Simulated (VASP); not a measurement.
# MgO (Fm-3m) in VASP: a series of runs

Runs on MgO. Level: LDA. Tasks: single point.

Everything below comes from runs of VASP 6.6.1. Logs are shortened: lines on timing, memory, paths and dates and some standing lists are left out, and cuts for length are marked.

## 1. The cell of the first run

The structure is cubic, space group Fm-3m (No. 225). Conventional cell: a = 4.161 Å, b = 4.161 Å, c = 4.161 Å, α = 90.00°, β = 90.00°, γ = 90.00°. Within 2.8 Å of Mg (site symmetry m-3m) lie 6 O at 2.08 Å. O (site symmetry m-3m) has 6 Mg at 2.08 Å within 2.8 Å.

## 2. Single point, LDA

Input file INCAR:

```
SYSTEM = MgO
PREC = Accurate ; ENCUT = 520
EDIFF = 1E-6 ; ISMEAR = 0
SIGMA = 0.05 ; LREAL = .False.
LASPH = .True. ; NELM = 100
ALGO = Normal ; ISIF = 2
LWAVE = .False. ; LCHARG = .False.
GGA = CA ; NBANDS = 26
```

Input file KPOINTS:

```
regular mesh
0
Gamma
  6 6 6
  0 0 0
```

Input file POSCAR:

```
MgO
1.0
    4.1607146133      0.0000000000      0.0000000000
    0.0000000000     -4.1607146133      0.0000000000
    0.0000000000      0.0000000000     -4.1607146133
Mg O
4 4
Direct
    0.0000000000      1.0000000000      1.0000000000
    0.5000000000      0.5000000000      1.0000000000
    0.5000000000      1.0000000000      0.5000000000
    0.0000000000      0.5000000000      0.5000000000
    0.5000000000      0.0000000000      0.0000000000
    0.0000000000      0.5000000000      0.0000000000
    0.0000000000      0.0000000000      0.5000000000
    0.5000000000      0.5000000000      0.5000000000
```

Potentials or basis: VASP PAW LDA potentials, release 64 (Mg, O).

Run with:

```
$ cat potpaw_LDA.64/Mg/POTCAR potpaw_LDA.64/O/POTCAR > POTCAR
$ mpirun -np 1 vasp_std > vasp.out
```

OUTCAR:

```text
SYSTEM = MgO
   PREC = Accurate
   ENCUT = 520
   EDIFF = 1E-6
   ISMEAR = 0
   LREAL = .False.
   LASPH = .True.
   NELM = 100
   ISIF = 2
   GGA = CA

 ion  position               nearest neighbor table
   1  0.000  0.000  0.000-   5 2.08   6 2.08   7 2.08   7 2.08   6 2.08   5 2.08   3 2.94   4 2.94
                             2 2.94   2 2.94   4 2.94   3 2.94   4 2.94   2 2.94   3 2.94   4 2.94
   2  0.500  0.500  0.000-   5 2.08   6 2.08   8 2.08   8 2.08   5 2.08   6 2.08   3 2.94   4 2.94
                             1 2.94   1 2.94   3 2.94   3 2.94   3 2.94   1 2.94   4 2.94   4 2.94
   3  0.500  0.000  0.500-   5 2.08   7 2.08   8 2.08   5 2.08   8 2.08   7 2.08   1 2.94   2 2.94
                             1 2.94   2 2.94   4 2.94   2 2.94   2 2.94   1 2.94   4 2.94   4 2.94
   4  0.000  0.500  0.500-   6 2.08   7 2.08   8 2.08   6 2.08   7 2.08   8 2.08   1 2.94   2 2.94
                             1 2.94   1 2.94   3 2.94   2 2.94   1 2.94   2 2.94   3 2.94   3 2.94
   5  0.500  0.000  0.000-   1 2.08   2 2.08   3 2.08   3 2.08   2 2.08   1 2.08
   6  0.000  0.500  0.000-   1 2.08   2 2.08   4 2.08   4 2.08   1 2.08   2 2.08
   7  0.000  0.000  0.500-   1 2.08   3 2.08   4 2.08   1 2.08   4 2.08   3 2.08
   8  0.500  0.500  0.500-   2 2.08   3 2.08   4 2.08   2 2.08   3 2.08   4 2.08

  LATTYP: Found a simple cubic cell.
 ALAT       =     4.1607146133

  Lattice vectors:

 A1 = (   4.1607146133,   0.0000000000,   0.0000000000)
 A2 = (   0.0000000000,  -4.1607146133,   0.0000000000)
 A3 = (   0.0000000000,   0.0000000000,  -4.1607146133)

Analysis of symmetry for initial positions (statically):
=====================================================================
 Subroutine PRICEL returns following result:

  LATTYP: Found a face centered cubic cell.
 ALAT       =     4.1607146133

  Lattice vectors:

 A1 = (   2.0803573066,   2.0803573066,   0.0000000000)
 A2 = (   2.0803573066,   0.0000000000,  -2.0803573066)
 A3 = (   0.0000000000,   2.0803573066,  -2.0803573067)

   4 primitive cells build up your supercell.

 Routine SETGRP: Setting up the symmetry group for a
 simple cubic supercell.

 Subroutine GETGRP returns: Found 48 space group operations
 (whereof 48 operations were pure point group operations)
 out of a pool of 48 trial point group operations.

The static configuration has the point symmetry O_h .

Analysis of symmetry for dynamics (positions and initial velocities):
=====================================================================
 Subroutine PRICEL returns following result:

  LATTYP: Found a face centered cubic cell.
 ALAT       =     4.1607146133

  Lattice vectors:

 A1 = (   2.0803573066,   2.0803573066,   0.0000000000)
 A2 = (   2.0803573066,   0.0000000000,  -2.0803573066)
 A3 = (   0.0000000000,   2.0803573066,  -2.0803573067)

   4 primitive cells build up your supercell.

 Routine SETGRP: Setting up the symmetry group for a
 simple cubic supercell.

 Subroutine GETGRP returns: Found 48 space group operations
 (whereof 48 operations were pure point group operations)
 out of a pool of 48 trial point group operations.

The dynamic configuration has the point symmetry O_h .

 Subroutine INISYM returns: Found 48 space group operations
 (whereof 48 operations are pure point group operations),
 and found     4 'primitive' translations

----------------------------------------------------------------------------------------

                                     Primitive cell

  volume of cell :      18.0071

  direct lattice vectors                    reciprocal lattice vectors
     2.080357307  2.080357307  0.000000000     0.240343329  0.240343329  0.240343329
     2.080357307  0.000000000 -2.080357307     0.240343329 -0.240343329 -0.240343329
     0.000000000  2.080357307 -2.080357307    -0.240343329  0.240343329 -0.240343329

  length of vectors
     2.942069518  2.942069518  2.942069518     0.416286857  0.416286857  0.416286857

  position of ions in fractional coordinates (direct lattice)
     0.000000000  0.000000000  0.000000000
     0.500000000  0.500000000  0.500000000

  ion indices of the primitive-cell ions
   primitive index   ion index
                 1           1
                 2           5

----------------------------------------------------------------------------------------

 KPOINTS: regular mesh

Automatic generation of k-mesh.
 Grid dimensions read from file:
 generate k-points for:    6    6    6

 Generating k-lattice:

  Cartesian coordinates                     Fractional coordinates (reciprocal lattice)
     0.040057221  0.000000000  0.000000000     0.166666667  0.000000000  0.000000000
     0.000000000 -0.040057221  0.000000000     0.000000000  0.166666667  0.000000000
     0.000000000  0.000000000 -0.040057221     0.000000000  0.000000000  0.166666667

  Length of vectors
     0.040057221  0.040057221  0.040057221

  Shift w.r.t. Gamma in fractional coordinates (k-lattice)
     0.000000000  0.000000000  0.000000000

 Subroutine IBZKPT returns following result:
 ===========================================

 Found     20 irreducible k-points:

 Following reciprocal coordinates:
            Coordinates               Weight
  0.000000  0.000000  0.000000      1.000000
  0.166667  0.000000  0.000000      6.000000
  0.333333  0.000000  0.000000      6.000000
  0.500000  0.000000  0.000000      3.000000
  0.166667  0.166667  0.000000     12.000000
  0.333333  0.166667  0.000000     24.000000
[... 12 lines left out ...]
  0.500000  0.500000  0.333333      6.000000
  0.500000  0.500000  0.500000      1.000000
   k-points           NKPTS =     20   k-points in BZ     NKDIM =     20   number of bands    NBANDS=     26
   number of dos      NEDOS =    301   number of ions     NIONS =      8
   total plane-waves  NPLWV =  32768
   dimension x,y,z NGX =    32 NGY =   32 NGZ =   32
   dimension x,y,z NGXF=    64 NGYF=   64 NGZF=   64
   ions per type =               4   4
   NGX,Y,Z   is equivalent  to a cutoff of  12.79, 12.79, 12.79 a.u.
   NGXF,Y,Z  is equivalent  to a cutoff of  25.57, 25.57, 25.57 a.u.
 SYSTEM =  MgO
   PREC   = accura    normal or accurate (medium, high low for compatibility)
   ISTART =      0    job   : 0-new  1-cont  2-samecut
   ICHARG =      2    charge: 1-file 2-atom 10-const
   ISPIN  =      1    spin polarized calculation?
   LNONCOLLINEAR =      F non collinear calculations
   LSORBIT =      F    spin-orbit coupling
   LASPH  =      T    aspherical Exc in radial PAW
   ENCUT  =  520.0 eV  38.22 Ry    6.18 a.u.   7.74  7.74  7.74*2*pi/ulx,y,z
   NELM   =    100;   NELMIN=  2; NELMDL= -5     # of ELM steps
   EDIFF  = 0.1E-05   stopping-criterion for ELM
   LREAL  =      F    real-space projection
   EDIFFG = 0.1E-04   stopping-criterion for IOM
   NSW    =      0    number of steps for IOM
   IBRION =     -1    ionic relax: 0-MD 1-quasi-New 2-CG
   NFREE  =      0    steps in history (QN), initial steepest desc. (CG)
   ISIF   =      2    stress and relaxation
   ISYM   =      2    0-nonsym 1-usesym 2-fastsym
   POTIM  = 0.5000    time-step for ionic-motion
   TEBEG  =    0.0;   TEEND  =   0.0 temperature during run
   PSTRESS=    0.0 pullay stress
   NELECT =      32.0000    total number of electrons
   NUPDOWN=      -1.0000    fix difference up-down
   EMIN   =  10.00;   EMAX   =-10.00  energy-range for DOS
   EFERMI =   0.00;   METHOD = LEGACY
   ISMEAR =     0;   SIGMA  =   0.05  broadening in eV -4-tet -1-fermi 0-gaus
   EFERMI_NEDOS =   21; number of points for ismear=-14 and -15
   IALGO  =     38    algorithm
   IMIX   =      4    mixing-type and parameters
     AMIX     =   0.40;   BMIX     =  1.00
     AMIX_MAG =   1.60;   BMIX_MAG =  1.00
  volume/ion in A,a.u.               =       9.00        60.76
  Fermi-wavevector in a.u.,A,eV,Ry     =   1.249176  2.360600 21.231078  1.560440
  Thomas-Fermi vector in A             =   2.383228
   LORBIT       =      0    0 simple, 1 ext, 2 COOP (PROOUT), +10 PAW based schemes
   GGA     = CA    functional components
   LHFCALC =     F    Hartree Fock is set to
   AEXX    =    0.0000 exact exchange contribution
   IVDW    =     0    specifies the selected vdW correction
   LEPSILON=     F    determine dielectric tensor
   LRPA    =     F    only Hartree local field effects (RPA)
 non-spin polarized calculation
 Gauss-broadening in eV      SIGMA  =   0.05
  energy-cutoff  :      520.00
  volume of cell :       72.03
 maximum number of plane-waves:      1956
 NGX is ok and might be reduce to    32
   NGX = 15   NGY = 15   NGZ = 15

 number of electron      32.0000014 magnetization

 Free energy of the ion-electron system (eV)
  ---------------------------------------------------
  ext. energy  EPLUGINS =         0.00000000
  ---------------------------------------------------
  free energy    TOTEN  =       -53.77837130 eV

  energy without entropy =      -53.77837130  energy(sigma->0) =      -53.77837130

 E-fermi :   3.3847     XC(G=0): -11.7706

 val. band max:        3.1661328274   @ k =   0.0000   0.0000   0.0000
 cond. band min:       8.1894585459   @ k =   0.0000   0.0000   0.0000
 fundamental gap:      5.0233257185
 Fermi energy:         3.3846881096

 k-point     1 :       0.0000    0.0000    0.0000
  band No.  band energies     occupation
      1     -14.0337      2.00000
      2     -12.2976      2.00000
      3     -12.2976      2.00000
      4     -12.2976      2.00000
      5      -1.1421      2.00000
      6      -1.1421      2.00000
[... 18 lines left out ...]
     25      16.4497      0.00000
     26      16.4497      0.00000

 k-point     2 :       0.1667    0.0000    0.0000
  band No.  band energies     occupation
      1     -13.9247      2.00000
      2     -12.4217      2.00000
      3     -12.2821      2.00000
      4     -12.2821      2.00000
      5      -1.0025      2.00000
      6      -1.0025      2.00000
[... 18 lines left out ...]
     25      16.2869      0.00000
[... 492 lines left out ...]
     25      18.8083      0.00000
     26      18.8083      0.00000

 k-point    20 :       0.5000    0.5000    0.5000
  band No.  band energies     occupation
      1     -12.5828      2.00000
      2     -12.5828      2.00000
      3     -12.5828      2.00000
      4     -12.5828      2.00000
      5      -1.6995      2.00000
      6      -1.6995      2.00000
[... 18 lines left out ...]
     25      19.5413      0.00000
     26      19.5413      0.00000

------------------------ aborting loop because EDIFF is reached ----------------------------------------

  FORCE on cell =-STRESS in cart. coord.  units (eV):
  Direction    XX          YY          ZZ          XY          YZ          ZX
  --------------------------------------------------------------------------------------
  -------------------------------------------------------------------------------------
  Total       -0.8681655     -0.8681655     -0.8681655      0.0000000     -0.0000000      0.0000000
  in kB      -19.3112025    -19.3112025    -19.3112025      0.0000000     -0.0000000      0.0000000
  external PRESSURE =     -19.3112025 kB  Pullay stress =       0.0000000 kB

 VOLUME and BASIS-vectors are now :
 -----------------------------------------------------------------------------
  energy-cutoff  :      520.00
  volume of cell :       72.03
      direct lattice vectors                 reciprocal lattice vectors
     4.160714613  0.000000000  0.000000000     0.240343329  0.000000000  0.000000000
     0.000000000 -4.160714613  0.000000000     0.000000000 -0.240343329  0.000000000
     0.000000000  0.000000000 -4.160714613     0.000000000  0.000000000 -0.240343329

 POSITION                                       TOTAL-FORCE (eV/Angst)
 -----------------------------------------------------------------------------------
      0.00000      0.00000      0.00000        -0.000000     -0.000000     -0.000000
      2.08036     -2.08036      0.00000         0.000000     -0.000000      0.000000
      2.08036      0.00000     -2.08036         0.000000      0.000000     -0.000000
      0.00000     -2.08036     -2.08036         0.000000      0.000000     -0.000000
      2.08036      0.00000      0.00000         0.000000     -0.000000      0.000000
      0.00000     -2.08036      0.00000        -0.000000     -0.000000     -0.000000
      0.00000      0.00000     -2.08036        -0.000000     -0.000000     -0.000000
      2.08036     -2.08036     -2.08036        -0.000000     -0.000000      0.000000
 -----------------------------------------------------------------------------------
    total drift:                                0.000000     -0.000000      0.000000

  FREE ENERGIE OF THE ION-ELECTRON SYSTEM (eV)
  ---------------------------------------------------
  free  energy   TOTEN  =       -53.7783712996 eV

  energy  without entropy=      -53.7783712996  energy(sigma->0) =      -53.77837130
```

Run time: 15 s. Hardware: 1 thread of AMD EPYC 9R14 (Zen 4), shared host; peak memory 0.14 GiB.

What came out:

- Free energy: -53.7784 eV
- Pressure: -1.9 GPa
- Band gap on the k mesh: 5.02 eV

Levels at points of the mesh, in eV from the valence-band top:
| k point | band 12 | band 13 | band 14 | band 15 | band 16 | band 17 | band 18 | band 19 | band 20 | band 21 |
| --- | --- | --- | --- | --- | --- | --- | --- | --- | --- | --- |
| (0.00, 0.00, 0.00) | -1.43 | -1.43 | 0.00 | 0.00 | 0.00 | 5.02 | 8.92 | 8.92 | 8.92 | 10.10 |
| (0.50, 0.00, 0.00) | -1.88 | -0.78 | -0.78 | -0.78 | -0.78 | 8.33 | 8.33 | 11.01 | 11.01 | 11.69 |
| (0.50, 0.50, 0.00) | -2.13 | -0.71 | -0.71 | -0.71 | -0.71 | 9.67 | 9.67 | 9.67 | 9.67 | 11.81 |
| (0.50, 0.50, 0.50) | -0.71 | -0.71 | -0.71 | -0.71 | -0.71 | 7.97 | 7.97 | 7.97 | 7.97 | 12.82 |

## 3. Single point, LDA

Input file INCAR:

```
SYSTEM = MgO
PREC = Accurate ; ENCUT = 600
EDIFF = 1E-6 ; ISMEAR = 0
SIGMA = 0.05 ; LREAL = .False.
LASPH = .True. ; NELM = 120
ALGO = Normal ; ISIF = 2
LWAVE = .False. ; LCHARG = .False.
GGA = CA ; NBANDS = 42
GGA_COMPAT = .False.
```

KPOINTS is that of step 2.

POSCAR is that of step 2.

Potentials or basis: VASP PAW LDA potentials, release 64 (Mg_sv, O).

Run with:

```
$ cat potpaw_LDA.64/Mg_sv/POTCAR potpaw_LDA.64/O/POTCAR > POTCAR
$ mpirun -np 1 vasp_std > vasp.out
```

Wall time 50 s (1 thread of Intel Xeon Platinum 8259CL at 2.50GHz (Skylake/Cascade Lake), shared host); peak memory 0.19 GiB.

It converged, with:

* Free energy: -52.9844 eV
* Pressure: 0.2 GPa
* Band gap on the k mesh: 5.05 eV

Levels at points of the mesh, in eV from the valence-band top:
| k point | band 28 | band 29 | band 30 | band 31 | band 32 | band 33 | band 34 | band 35 | band 36 | band 37 |
| --- | --- | --- | --- | --- | --- | --- | --- | --- | --- | --- |
| (0.00, 0.00, 0.00) | -1.42 | -1.42 | 0.00 | 0.00 | 0.00 | 5.05 | 8.92 | 8.92 | 8.92 | 10.16 |
| (0.50, 0.00, 0.00) | -1.87 | -0.78 | -0.78 | -0.78 | -0.78 | 8.35 | 8.35 | 11.02 | 11.02 | 11.69 |
| (0.50, 0.50, 0.00) | -2.12 | -0.71 | -0.71 | -0.71 | -0.71 | 9.68 | 9.68 | 9.68 | 9.68 | 11.81 |
| (0.50, 0.50, 0.50) | -0.71 | -0.71 | -0.71 | -0.71 | -0.71 | 7.97 | 7.97 | 7.97 | 7.97 | 12.84 |

Caveat: the cutoff is under 1.25 times the usual one of these potentials, so pressure, stress and relaxed cells hold a basis-set (Pulay) error. As with any semilocal functional, this LDA gap is likely too small.

Checking the settings:

A setting needs another look in one of the VASP runs behind these results (MgO, LDA, 6×6×6 mesh, Mg_sv). ENCUT = 600 eV leaves little margin over the default cutoff (ENMAX) of the Mg_sv potential. An incomplete basis shows most in the stress, where it acts as a false pressure (Pulay stress), and so also in a relaxed cell. The usual choice for stresses is about 1.3 times the largest ENMAX.

So the calculation was run again with this line in the INCAR, and nothing else changed:

```
ENCUT = 650
```

|  | first run | second run |
| --- | --- | --- |
| pressure (GPa) | 0.24 | -0.13 |
| gap on the k mesh (eV) | 5.05 | 5.05 |

With the change the pressure falls by 0.37 GPa. As far as this setting goes, the second run's values are the better ones. The other settings and the input cell are as before, and weren't tested.

Both runs used VASP 6.6.1, the later one in a build with local bug fixes that don't change this comparison. The second took 31 s on one core of an Intel Xeon 6975P-C, on a shared host.
